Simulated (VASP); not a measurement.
## GaAs: dielectric tensor with r2SCAN

Crystal: GaAs.

```xyz
2
Lattice="0.0000 2.7198 2.7198 2.7198 0.0000 2.7198 2.7198 2.7198 0.0000" Properties=species:S:1:pos:R:3 pbc="T T T"
Ga    0.0000    0.0000    0.0000
As    1.3599    1.3599    1.3599
```

This cell differs from its parent crystal: strain -4.0%.

* Program: VASP 6.6.1
* Task: dielectric tensor
* Functional: r2SCAN
* Potentials or basis: VASP PAW PBE potentials, release 64 (Ga_d, As)
* Cutoff: 520 eV
* k mesh: 6 × 6 × 6
* Occupations: gaussian, width 0.01 eV
* Spin: no spin polarisation
* Dipole correction: no
* Further INCAR settings: ALGO = Normal; EDIFF = 1e-08

```
Band gap on the k mesh                  : 1.52 eV (least direct gap 1.96 eV)
Electronic dielectric tensor (diagonal) : 9.81
Born charges (mean of the diagonal)     : Ga +1.93; As -1.93 e
```

Levels at points of the mesh, in eV from the valence-band top:
```
           k point  band 6  band 7  band 8  band 9  band 10  band 11  band 12  band 13
(0.00, 0.00, 0.00)  -14.14    0.00    0.00    0.00     1.96     4.04     4.04     4.04
(0.50, 0.00, 0.00)  -11.88   -7.54   -1.38   -1.38     1.73     4.99     4.99     8.40
(0.50, 0.50, 0.00)  -10.95   -7.60   -3.23   -3.23     1.52     1.86    11.85    11.85
```

Electronic dielectric tensor:
```
9.81 0.00 0.00
0.00 9.81 0.00
0.00 0.00 9.81
```

Born effective charge tensors (e):
atom 1, Ga
```
1.93 0.00 0.00
0.00 1.93 0.00
0.00 0.00 1.93
```
atom 2, As
```
-1.93  0.00  0.00
 0.00 -1.93  0.00
 0.00  0.00 -1.93
```

Dipole moments of the cell (e·Å, modulo the quantum; the electronic one includes what the last applied field induces): ionic 6.799, 6.799, 6.799; electronic 0.013, 0.013, 0.032

Run time: 21 min on 1 thread of Intel(R) Xeon(R) 6975P-C (Granite Rapids), on a shared host, peak memory 0.3 GiB.

Caveat: the cell differs from its parent crystal (strain -4.0%). A k mesh can miss the band edges.

A closer look at the VASP input:

There is a warning in the output of the VASP run above:

```
One or more components of EFIELD_PEAD are too large for comfort. In
all probability, you are too near to the onset of Zener tunneling.
Possible SOLUTIONS:
) Choose a smaller electric field.
) Use a less dense grid of k-points.
```

The finite field is too strong for this gap and k mesh. Near the onset of Zener tunnelling the polarised state is no longer stable, and the response needn't be linear. A weaker field also needs a tight EDIFF, as the signal shrinks with it.

So the calculation was run again with this line in the INCAR, all else as before:

```
EFIELD_PEAD = 0.002 0.002 0.002
```

The warning no longer appears.

|  | first run | second run |
| --- | --- | --- |
| electronic dielectric constant, mean of the diagonal | 9.81 | 9.81 |
| largest Born charge in size, mean of the diagonal (e) | 1.93 | 1.96 |

With the change the largest Born charge rises by 0.03 e. The weaker field's signal is nearer the noise of the electronic convergence, so the difference is a guide to the uncertainty rather than a correction.

Both runs used VASP 6.6.1, the later one in a build with local bug fixes that don't change this comparison. The second took 10 min on one core of an Intel Xeon 6975P-C, on a shared host.

Launch command:

```sh
cat potpaw_PBE.64/Ga_d/POTCAR potpaw_PBE.64/As/POTCAR > POTCAR
mpirun -np 1 vasp_std > vasp.out
```
